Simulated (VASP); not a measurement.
# Vibrations of SnSe2: a test of the settings, part 2 of 3

How far do the zone-centre frequencies of SnSe2 depend on the numerical settings? The starting structure is a measured crystal structure from the Crystallography Open Database.

VASP 6.6.1.

**2. Reference modes (continued)**

Level of this step: LDA; plane waves and PAW (Sn_d, Se) (VASP).

Parts of OUTCAR (step 2):

```text
ion  position               nearest neighbor table
   1  0.000  0.000  0.000-   2 2.70   3 2.70   3 2.70   2 2.70   2 2.70   3 2.70
   2  0.667  0.333  0.732-   1 2.70   1 2.70   1 2.70
   3  0.333  0.667  0.268-   1 2.70   1 2.70   1 2.70

  LATTYP: Found a hexagonal cell.
 ALAT       =     3.8037000948
 C/A-ratio  =     1.5493718596

 Subroutine GETGRP returns: Found 12 space group operations
 (whereof 12 operations were pure point group operations)

The static configuration has the point symmetry D_3d.

 Found     72 irreducible k-points:

   k-points           NKPTS =     72   k-points in BZ     NKDIM =     72   number of bands    NBANDS=     19

   dimension x,y,z NGX =    28 NGY =   28 NGZ =   42
   dimension x,y,z NGXF=    56 NGYF=   56 NGZF=   84

   ENCUT  =  450.0 eV  33.07 Ry    5.75 a.u.   6.58  6.58 10.19*2*pi/ulx,y,z

   NELECT =      26.0000    total number of electrons

 k-points in reciprocal lattice and weights: Automatic mesh
   0.00000000  0.00000000  0.00000000       0.002
   0.10000000  0.00000000  0.00000000       0.010
   0.20000000  0.00000000  0.00000000       0.010
   0.30000000  0.00000000  0.00000000       0.010
   0.40000000  0.00000000  0.00000000       0.010
   0.50000000  0.00000000  0.00000000       0.005
   0.10000000  0.10000000  0.00000000       0.010
   0.20000000  0.10000000  0.00000000       0.020
   0.30000000  0.10000000  0.00000000       0.020
[...]
0.40000000  0.20000000  0.50000000       0.010
   0.30000000  0.30000000  0.50000000       0.010

 average (electrostatic) potential at core
       1-101.8800       2 -59.0830       3 -59.0830

  Total       -0.0013404     -0.0013404      0.0040755     -0.0000000      0.0000000      0.0000000
  in kB       -0.0290839     -0.0290839      0.0884269     -0.0000000      0.0000000      0.0000000
  external PRESSURE =       0.0100864 kB  Pullay stress =       0.0000000 kB

  energy-cutoff  :      450.00
  volume of cell :       73.84
      direct lattice vectors                 reciprocal lattice vectors
     3.803700095  0.000000000  0.000000000     0.262901905  0.151786485  0.000000000
    -1.901850047  3.294100910  0.000000000     0.000000000  0.303572971  0.000000000
     0.000000000  0.000000000  5.893345889     0.000000000  0.000000000  0.169682896

 POSITION                                       TOTAL-FORCE (eV/Angst)
 -----------------------------------------------------------------------------------
      0.00000      0.00000      0.00000        -0.000000      0.000000      0.000000
      1.90185      1.09803      4.31507        -0.000000      0.000000     -0.000663
     -0.00000      2.19607      1.57827         0.000000     -0.000000      0.000663
 -----------------------------------------------------------------------------------
    total drift:                               -0.000000      0.000000      0.000000

 MACROSCOPIC STATIC DIELECTRIC TENSOR (including local field effects in DFT)
 ------------------------------------------------------
          13.906715     0.000000     0.000000
           0.000000    13.906715     0.000000
           0.000000     0.000000    14.583298
 ------------------------------------------------------

 PIEZOELECTRIC TENSOR (including local field effects)  for field in x, y, z        (C/m^2)
          XX          YY          ZZ          XY          YZ          ZX
  --------------------------------------------------------------------------------
  x     0.00000     0.00000     0.00000     0.00000     0.00000     0.00000
  y     0.00000     0.00000     0.00000     0.00000     0.00000     0.00000
  z     0.00000     0.00000     0.00000     0.00000     0.00000     0.00000

 BORN EFFECTIVE CHARGES (including local field effects) (in |e|, cummulative output)
 ---------------------------------------------------------------------------------
 ion    1
    1     5.21688     0.00000     0.00000
    2     0.00000     5.21688     0.00000
    3    -0.00000     0.00000     2.65209
 ion    2
    1    -2.60844     0.00000     0.00000
    2     0.00000    -2.60844     0.00000
    3     0.00000    -0.00000    -1.32605
 ion    3
    1    -2.60844     0.00000     0.00000
    2     0.00000    -2.60844     0.00000
    3     0.00000    -0.00000    -1.32605

 Eigenvectors and eigenvalues of the dynamical matrix
 ----------------------------------------------------

   1 f  =    7.275815 THz    45.715293 2PiTHz  242.695060 cm-1    30.090339 meV
             X         Y         Z           dx          dy          dz
      0.000000  0.000000  0.000000    -0.000000    0.000000   -0.756316
      1.901850  1.098034  4.315072    -0.000000    0.000000    0.462594
     -0.000000  2.196067  1.578274     0.000000   -0.000000    0.462594

   2 f  =    5.429986 THz    34.117605 2PiTHz  181.124820 cm-1    22.456606 meV
             X         Y         Z           dx          dy          dz
      0.000000  0.000000  0.000000    -0.000000    0.000000    0.000000
      1.901850  1.098034  4.315072    -0.000000    0.000000    0.707107
     -0.000000  2.196067  1.578274     0.000000   -0.000000   -0.707107

   3 f  =    4.361771 THz    27.405816 2PiTHz  145.493020 cm-1    18.038827 meV
             X         Y         Z           dx          dy          dz
      0.000000  0.000000  0.000000     0.755879    0.000001   -0.000000
      1.901850  1.098034  4.315072    -0.462951   -0.000000   -0.000000
     -0.000000  2.196067  1.578274    -0.462951   -0.000000   -0.000000

   4 f  =    4.361771 THz    27.405816 2PiTHz  145.493020 cm-1    18.038827 meV
             X         Y         Z           dx          dy          dz
      0.000000  0.000000  0.000000    -0.000001    0.755879   -0.000000
      1.901850  1.098034  4.315072     0.000000   -0.462951   -0.000000
     -0.000000  2.196067  1.578274     0.000000   -0.462951   -0.000000

   5 f  =    3.815050 THz    23.970663 2PiTHz  127.256355 cm-1    15.777770 meV
             X         Y         Z           dx          dy          dz
      0.000000  0.000000  0.000000     0.000000   -0.000000   -0.000000
      1.901850  1.098034  4.315072     0.707107   -0.000003   -0.000000
     -0.000000  2.196067  1.578274    -0.707107    0.000003   -0.000000

   6 f  =    3.815050 THz    23.970663 2PiTHz  127.256355 cm-1    15.777770 meV
             X         Y         Z           dx          dy          dz
      0.000000  0.000000  0.000000     0.000000    0.000000    0.000000
      1.901850  1.098034  4.315072    -0.000003   -0.707107    0.000000
     -0.000000  2.196067  1.578274     0.000003    0.707107    0.000000

   7 f/i=    0.002122 THz     0.013332 2PiTHz    0.070779 cm-1     0.008775 meV
             X         Y         Z           dx          dy          dz
      0.000000  0.000000  0.000000    -0.631292   -0.173544   -0.000000
      1.901850  1.098034  4.315072    -0.515368   -0.141676   -0.000000
     -0.000000  2.196067  1.578274    -0.515368   -0.141676   -0.000000

   8 f/i=    0.002122 THz     0.013332 2PiTHz    0.070779 cm-1     0.008775 meV
             X         Y         Z           dx          dy          dz
      0.000000  0.000000  0.000000    -0.173544    0.631292    0.000000
      1.901850  1.098034  4.315072    -0.141676    0.515368    0.000000
     -0.000000  2.196067  1.578274    -0.141676    0.515368    0.000000

   9 f/i=    0.008402 THz     0.052790 2PiTHz    0.280251 cm-1     0.034747 meV
             X         Y         Z           dx          dy          dz
      0.000000  0.000000  0.000000     0.000000    0.000000   -0.654207
      1.901850  1.098034  4.315072     0.000000    0.000000   -0.534796
     -0.000000  2.196067  1.578274     0.000000    0.000000   -0.534796

 MACROSCOPIC STATIC DIELECTRIC TENSOR IONIC CONTRIBUTION
 ------------------------------------------------------
          12.640133    -0.000000     0.000000
          -0.000000    12.640133     0.000000
           0.000000     0.000000     1.173699
 ------------------------------------------------------

 ELASTIC MODULI CONTR FROM IONIC RELAXATION (kBar)
 Direction    XX          YY          ZZ          XY          YZ          ZX
 --------------------------------------------------------------------------------
 XX        -129.4118   -110.2983   -318.6615      0.0000     41.0175     -0.0000
 YY        -110.2983   -129.4118   -318.6615     -0.0000    -41.0175      0.0000
 ZZ        -318.6615   -318.6615   -847.2330     -0.0000      0.0000      0.0000
 XY           0.0000     -0.0000     -0.0000     -9.5567     -0.0000     53.8470
 YZ          41.0175    -41.0175      0.0000     -0.0000   -176.0477      0.0000
 ZX          -0.0000      0.0000      0.0000     53.8470      0.0000   -303.3985
 --------------------------------------------------------------------------------

 PIEZOELECTRIC TENSOR IONIC CONTR  for field in x, y, z        (C/m^2)
          XX          YY          ZZ          XY          YZ          ZX
  --------------------------------------------------------------------------------
  x     0.00000     0.00000     0.00000     0.00000    -0.00000    -0.00000
  y     0.00000    -0.00000     0.00000    -0.00000    -0.00000     0.00000
  z    -0.00000    -0.00000    -0.00000    -0.00000     0.00000     0.00000
```

Energies printed during the response cycles are not total energies of the cell.

Reference: the zone-centre modes are A2u 242.7, A1g 181.1, Eu 145.5, Eg 127.3 cm⁻¹.

**3. Modes with a 5×5×3 mesh**

Against step 2 the input has a 5×5×3 mesh.

Contents of INCAR:

```
SYSTEM = SnSe2
PREC = Accurate
ENCUT = 450
EDIFF = 1E-08
NELM = 100
ISMEAR = 0
SIGMA = 0.03
LREAL = .FALSE.
ALGO = Normal
GGA = CA
NBANDS = 19
LORBIT = 11
LWAVE = .FALSE.
LCHARG = .FALSE.
KPAR = 4
IBRION = 8
LEPSILON = .TRUE.
LPEAD = .TRUE.
ISIF = 2
```

Contents of POSCAR:

```
SnSe2
1.0
    3.8037000948      0.0000000000      0.0000000000
   -1.9018500474      3.2941009104      0.0000000000
    0.0000000000      0.0000000000      5.8933458894
Sn Se
1 2
Direct
    0.0000000000      0.0000000000      0.0000000000
    0.6666666667      0.3333333333      0.7321938924
    0.3333333333      0.6666666667      0.2678061076
```

Contents of KPOINTS:

```
Automatic mesh
0
Gamma
5 5 3
0 0 0
```

PAW data sets: Sn_d and Se (LDA family, release 64).

On the command line:

```bash
$ mpirun -np 4 vasp_std
```

The program printed:

```text
[... set-up lines as in an earlier step ...]
 entering main loop
       N       E                     dE             d eps       ncg     rms          rms(c)
DAV:   1     0.190237036703E+03    0.19024E+03   -0.11449E+04   468   0.145E+03
DAV:   2     0.653455123401E+01   -0.18370E+03   -0.17849E+03   499   0.362E+02
DAV:   3    -0.133975085282E+02   -0.19932E+02   -0.19383E+02   569   0.110E+02
DAV:   4    -0.140201571269E+02   -0.62265E+00   -0.62173E+00   516   0.209E+01
[...]
DAV:  13    -0.137386901836E+02   -0.68231E-07   -0.24836E-07   495   0.398E-03    0.155E-03
DAV:  14    -0.137386901719E+02    0.11652E-07   -0.39766E-08   501   0.119E-03    0.470E-04
DAV:  15    -0.137386901723E+02   -0.37835E-09   -0.37095E-09   261   0.440E-04
   1 F= -.13738690E+02 E0= -.13738690E+02  d E =-.292150E-14
 Linear response reoptimize wavefunctions to high precision
DAV:   1    -0.137386901723E+02   -0.63665E-11   -0.44068E-10   291   0.172E-04
 Linear response to external field (no local field effect), progress :
  Direction:   1
[...]
RMM:  10    -0.805213257493E-01    0.84985E-08   -0.14667E-08  3053   0.240E-05    0.334E-06
 first order change of Fermi-energy   0.54878E-05
 force on displaced ion       2 direction 1 :  -3.487  -0.002   0.000
 Born effective charge ion    2 direction 1 :  -2.572  -0.001  -0.001
 Linear response progress:
  Degree of freedom:   4/  4
       N       E                     dE             d eps       ncg     rms          rms(c)
RMM:   1    -0.992631464204E-01   -0.99263E-01    0.67397E-02   993   0.154E+00
RMM:   2    -0.973377073974E-01    0.19254E-02   -0.22439E-03   809   0.256E-01    0.946E-02
RMM:   3    -0.972037358418E-01    0.13397E-03   -0.25682E-04   863   0.796E-02    0.442E-02
RMM:   4    -0.971958027419E-01    0.79331E-05   -0.46177E-05   883   0.398E-02    0.197E-02
[...]
RMM:  13    -0.972136872606E-01   -0.14386E-07   -0.22102E-09   746   0.236E-06    0.379E-07
RMM:  14    -0.972137037343E-01   -0.16474E-07   -0.87603E-10   337   0.114E-06    0.115E-07
RMM:  15    -0.972136999639E-01    0.37705E-08    0.13278E-10   295   0.887E-07    0.194E-08
 first order change of Fermi-energy   0.72363E+00
 force on displaced ion       2 direction 3 :  -0.000   0.000  -8.705
 Born effective charge ion    2 direction 3 :   0.000   0.000  -1.271
 Born effective charges drift removed
 Linear response finished
```

Run time: 2.2 min. Hardware: 4 MPI ranks of Intel Xeon Platinum 8375C at 2.90GHz (Ice Lake), shared host; peak memory 1.1 GiB; 8.7 min of CPU time.

OUTCAR, selected parts (step 3):

```text
  Total        0.1069318      0.1069318     -0.0118120      0.0000000      0.0000000     -0.0000000
  in kB        2.3201295      2.3201295     -0.2562880      0.0000000      0.0000000     -0.0000000
  external PRESSURE =       1.4613237 kB  Pullay stress =       0.0000000 kB

 POSITION                                       TOTAL-FORCE (eV/Angst)
 -----------------------------------------------------------------------------------
      0.00000      0.00000      0.00000        -0.000000      0.000000      0.000000
      1.90185      1.09803      4.31507         0.000000     -0.000000      0.097363
     -0.00000      2.19607      1.57827        -0.000000      0.000000     -0.097363
 -----------------------------------------------------------------------------------
    total drift:                               -0.000000      0.000000      0.000000

 MACROSCOPIC STATIC DIELECTRIC TENSOR (including local field effects in DFT)
 ------------------------------------------------------
          12.401936     0.000000     0.000000
          -0.000000    12.401936    -0.000000
           0.000000     0.000000    12.690816
 ------------------------------------------------------

 MACROSCOPIC STATIC DIELECTRIC TENSOR IONIC CONTRIBUTION
 ------------------------------------------------------
          12.549762     0.000000     0.000000
           0.000000    12.549762    -0.000000
           0.000000    -0.000000     1.052518
 ------------------------------------------------------

[... 1 part as in an earlier step ...]

[... 1 further part left out ...]
```

With a 5×5×3 mesh the modes are A2u 243.7, A1g 185.8, Eu 144.3, Eg 122.8 cm⁻¹; the largest shift is +4.7 cm⁻¹, in A1g, from the reference.

**4. Modes with a cutoff of 240 eV**

Against step 2 the input has ENCUT = 240.

Changes to INCAR since step 3:

```diff
@@ -2,3 +2,3 @@
 PREC = Accurate
-ENCUT = 450
+ENCUT = 240
 EDIFF = 1E-08
```

POSCAR is that of step 3.

Contents of KPOINTS:

```
Automatic mesh
0
Gamma
10 10 6
0 0 0
```

On the command line:

```bash
$ mpirun -np 4 vasp_std
```

The program printed:

```text
[... set-up lines as in an earlier step ...]
 entering main loop
       N       E                     dE             d eps       ncg     rms          rms(c)
DAV:   1     0.141061877995E+03    0.14106E+03   -0.83220E+03  2777   0.920E+02
DAV:   2    -0.156807451963E+01   -0.14263E+03   -0.13852E+03  3132   0.263E+02
DAV:   3    -0.138220906333E+02   -0.12254E+02   -0.12122E+02  3329   0.815E+01
DAV:   4    -0.140690634545E+02   -0.24697E+00   -0.24677E+00  3186   0.126E+01
[...]
DAV:  12    -0.137872082675E+02    0.23478E-06   -0.73577E-07  3276   0.509E-03    0.403E-03
DAV:  13    -0.137872083277E+02   -0.60264E-07   -0.19013E-07  3036   0.325E-03    0.137E-03
DAV:  14    -0.137872083186E+02    0.91059E-08   -0.28117E-08  2668   0.939E-04
   1 F= -.13787208E+02 E0= -.13787208E+02  d E =-.115111E-08
 Linear response reoptimize wavefunctions to high precision
DAV:   1    -0.137872083197E+02   -0.10455E-08   -0.29003E-09  2603   0.370E-04
DAV:   2    -0.137872083197E+02    0.63665E-11   -0.14338E-10  1506   0.855E-05
 Linear response to external field (no local field effect), progress :
[...]
RMM:  12    -0.796328011928E-01   -0.76276E-08    0.18632E-08 15268   0.432E-06    0.263E-07
 first order change of Fermi-energy   0.31191E-04
 force on displaced ion       2 direction 1 :  -3.694   0.000   0.000
 Born effective charge ion    2 direction 1 :  -2.605  -0.001  -0.000
 Linear response progress:
  Degree of freedom:   4/  4
       N       E                     dE             d eps       ncg     rms          rms(c)
RMM:   1    -0.986040207522E-01   -0.98604E-01    0.67560E-02  6069   0.148E+00
RMM:   2    -0.966520206036E-01    0.19520E-02   -0.25137E-03  4838   0.262E-01    0.944E-02
RMM:   3    -0.965193057041E-01    0.13271E-03   -0.28651E-04  5166   0.807E-02    0.445E-02
RMM:   4    -0.965061110804E-01    0.13195E-04   -0.53823E-05  5324   0.404E-02    0.192E-02
[...]
RMM:  13    -0.965205202297E-01    0.30733E-07    0.36042E-09  4021   0.411E-06    0.562E-07
RMM:  14    -0.965205367700E-01   -0.16540E-07    0.16279E-09  2360   0.214E-06    0.136E-07
RMM:  15    -0.965205544834E-01   -0.17713E-07    0.10732E-09  1785   0.185E-06    0.285E-08
 first order change of Fermi-energy   0.46618E+00
 force on displaced ion       2 direction 3 :  -0.000   0.000  -8.421
 Born effective charge ion    2 direction 3 :   0.000  -0.000  -1.335
 Born effective charges drift removed
 Linear response finished
```

Run time: 3 min. Hardware: 4 MPI ranks; peak memory 1.6 GiB; 12 min of CPU time.

Parts of OUTCAR (step 4):

```text
  Total       -0.2235653     -0.2235653     -0.2272325      0.0000000     -0.0000000      0.0000000
  in kB       -4.8507604     -4.8507604     -4.9303289      0.0000000     -0.0000000      0.0000000
  external PRESSURE =      -4.8772832 kB  Pullay stress =       0.0000000 kB

 POSITION                                       TOTAL-FORCE (eV/Angst)
 -----------------------------------------------------------------------------------
      0.00000      0.00000      0.00000        -0.000000      0.000000      0.000000
      1.90185      1.09803      4.31507         0.000000      0.000000     -0.007020
     -0.00000      2.19607      1.57827         0.000000      0.000000      0.007020
 -----------------------------------------------------------------------------------
    total drift:                                0.000000      0.000000      0.000000

 MACROSCOPIC STATIC DIELECTRIC TENSOR (including local field effects in DFT)
 ------------------------------------------------------
          13.913206     0.000000     0.000000
           0.000000    13.913206     0.000000
           0.000000    -0.000000    14.595326
 ------------------------------------------------------

 MACROSCOPIC STATIC DIELECTRIC TENSOR IONIC CONTRIBUTION
 ------------------------------------------------------
          12.386542    -0.000000    -0.000000
          -0.000000    12.386542     0.000000
          -0.000000     0.000000     1.171313
 ------------------------------------------------------

[... 1 part as in an earlier step ...]

[... 1 further part left out ...]
```

With a cutoff of 240 eV the modes are A2u 243.0, A1g 181.0, Eu 146.9, Eg 127.7 cm⁻¹; the largest shift is +1.4 cm⁻¹, in Eu, from the reference.

**A fault in the set-up: too coarse a k mesh for the dielectric tensor**

The dielectric tensor of the phonon run in step 3 comes from a 5×5×3 mesh. It converges far more slowly with the k mesh than the energy does, because the transitions with the least energy weigh most and often lie in a small part of the zone. VASP doesn't warn of that, so only denser meshes can show it.

The rerun has a denser mesh (without the modes, to save time). Changes to INCAR:

```diff
-IBRION = 8
```

KPOINTS:

```
Automatic mesh
0
Gamma
20 20 12
0 0 0
```

VASP rounds the bands to 20 for these ranks. The runs of the test:

| run | k mesh | ε∞ xx | ε∞ zz | wall time |
| --- | --- | --- | --- | --- |
| first run | 5×5×3 | 12.402 | 12.691 | 2.2 min |
| the same again | 5×5×3 | 12.402 | 12.691 | 38 s |
| test | 8×8×5 | 13.651 | 14.356 | 44 s |
| test | 10×10×6 | 13.907 | 14.583 | 77 s |
| test | 15×15×9 | 14.150 | 14.937 | 3.5 min |
| rerun | 20×20×12 | 14.196 | 15.015 | 7.8 min |

The last two rows agree within 0.078 in ε∞, so these results are converged in this setting to about that. The first run was on 4 MPI ranks of Intel Xeon Platinum 8375C at 2.90GHz (Ice Lake), shared host. The new runs used another build of VASP 6.6.1, on 8 MPI ranks of AMD EPYC (Zen 5) in a virtual machine, shared host.

The same test was made on these other runs of the study:

| run | quantity | first | rerun | wall time, on various hosts |
| --- | --- | --- | --- | --- |
| LDA phonon run, 10×10×6 mesh, ENCUT 450 eV, rerun on 20×20×12 | ε∞ xx | 13.907 | 14.196 | 9.7 min (4 ranks) → 13 min (16 ranks) |
|  | ε∞ zz | 14.583 | 15.015 |  |
| LDA phonon run, 10×10×6 mesh, ENCUT 240 eV (step 4), rerun on 20×20×12 | ε∞ xx | 13.913 | 14.203 | 3 min (4 ranks) → 3.6 min (8 ranks) |
|  | ε∞ zz | 14.595 | 15.028 |  |

ε∞ xx goes from 12.402 to 14.196 (+14.5 %) and ε∞ zz goes from 12.691 to 15.015 (+18.3 %). The new values replace the first ones. Whatever else rests on the first run is still printed as it gave it, and may be off too.

[end of part 2 of 3]

[Lines on the potential files, build, host, timing and source positions are cut from VASP's logs without a mark.]

[Logs are printed without paths, hosts, clocks, repeated set-up lines and the standing remarks that a program may print on its own settings, such as how far it seeks lower states.]

[Hosts, paths, dates, database ids (printed as entryN), source tags and the programs' standing remarks are cut or masked in the printed files.]
